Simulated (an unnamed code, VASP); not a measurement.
KEu3 in VASP and in the unnamed code

INCAR

```
  PREC = Accurate
  ENCUT = 520
  EDIFF = 1E-6
  ISMEAR = -1
  SIGMA = 0.15
  LREAL = False
  LASPH = True
  NELM = 150
  ALGO = Normal
  ISIF = 2
  LWAVE = False
  LCHARG = False
  ISPIN = 2
  MAGMOM = 0 7 7 7
  LORBIT = 11
  LMAXMIX = 6
  GGA = RP
  IVDW = 12
  NBANDS = 42
```

The input KPOINTS:

```
regular mesh
0
Gamma
  4 4 4
```

Contents of POSCAR:

```
KEu3
1.0
    5.8850400000      0.0000000000      0.0000000000
    0.0000000000      5.8850400000      0.0000000000
    0.0000000000      0.0000000000      5.8850400000
K Eu
1 3
Direct
    0.0000000000      0.0000000000      0.0000000000
    0.0000000000      0.5000000000      0.5000000000
    0.5000000000      0.0000000000      0.5000000000
    0.5000000000      0.5000000000      0.0000000000
```

Input for the unnamed code:

```yaml
crystal:
  lattice:
    - [5.88504, 0.0, 0.0]
    - [0.0, 5.88504, 0.0]
    - [0.0, 0.0, 5.88504]
  atoms:
    - { symbol: K, position: [0.0, 0.0, 0.0] }
    - { symbol: Eu, position: [0.0, 0.5, 0.5] }
    - { symbol: Eu, position: [0.5, 0.0, 0.5] }
    - { symbol: Eu, position: [0.5, 0.5, 0.0] }
basis:
  ecutwfc: 420.0
kpoints:
  mp_grid:
    grid: [4, 4, 4]
hamiltonian:
  xc: rpbe
  dispersion: d3bj
magnetization:
  spin_polarized: true
  per_species:
    Eu: 7.0
scf:
  occupations:
    method: fermi_dirac
    width: 0.15
output:
  cutoff_correction: 570.0
```

Alike in both runs: task single point; functional RPBE; dispersion D3(BJ); k mesh 4 × 4 × 4; occupations fermi-dirac, width 0.15 eV; collinear spin.

|  | VASP | unnamed code |
| --- | --- | --- |
| version | VASP 6.6.1 | unnamed code |
| potentials or method | VASP PAW PBE potentials, release 64 (K_sv, Eu), cutoff 520 eV | plane waves, PAW |
| valence electrons in the cell | 60 | 60 |

The unnamed code gave:

| Item | Value |
| --- | --- |
| net moment per atom (μB) | 5.71 |
| size of the moment on the site where the two differ most (μB) | 7.23 |

Task: Which values does VASP return?

Result: net moment per atom (μB): 5.55; size of the moment on the site where the two differ most (μB): 6.70.

The net moments are unlike, so the other rows may belong to different states. VASP's potentials were made for PBE, not for RPBE. Site moments also hang on the region over which each program counts them.

Neither program's run includes spin-orbit coupling. Noted on VASP's run: too few bands were computed for a metal, which may touch its energy and stress.

A closer look at the VASP input:

There is a warning in the output of the VASP run above:

```
Your highest band is occupied at some k-points! Unless you are
performing a calculation for an insulator or semiconductor, without
unoccupied bands, you have included TOO FEW BANDS!! Please increase
the parameter NBANDS in file INCAR to ensure that the highest band
is unoccupied at all k-points. It is always recommended to include
a few unoccupied bands to accelerate the convergence of
molecular-dynamics runs (even for insulators or semiconductors),
since the presence of unoccupied bands improves wavefunction
prediction and helps to suppress 'band-crossings'.
```

With 42 bands the highest one wasn't always empty. A run without an empty band can't tell whether further states should be occupied, and if they should, its results are off.

The run was repeated with this line in the INCAR, and nothing else changed:

```
NBANDS = 59
```

The warning no longer appears.

|  | first run | second run |
| --- | --- | --- |
| energy per atom, σ → 0 (eV) | -9.6443 | -9.6411 |
| size of the cell's net moment (μB) | 22.20 | 22.82 |

With the change the net moment rises by 0.62 μB and the energy per atom rises by 0.0032 eV. As far as this setting goes, the second run's values are the better ones. The other settings and the input cell are as before, and weren't tested.

Both runs used VASP 6.6.1, the later one in a build with local bug fixes that don't change this comparison.

The unnamed-code run was driven by a Python script, started with `python terms_keu3.py`.
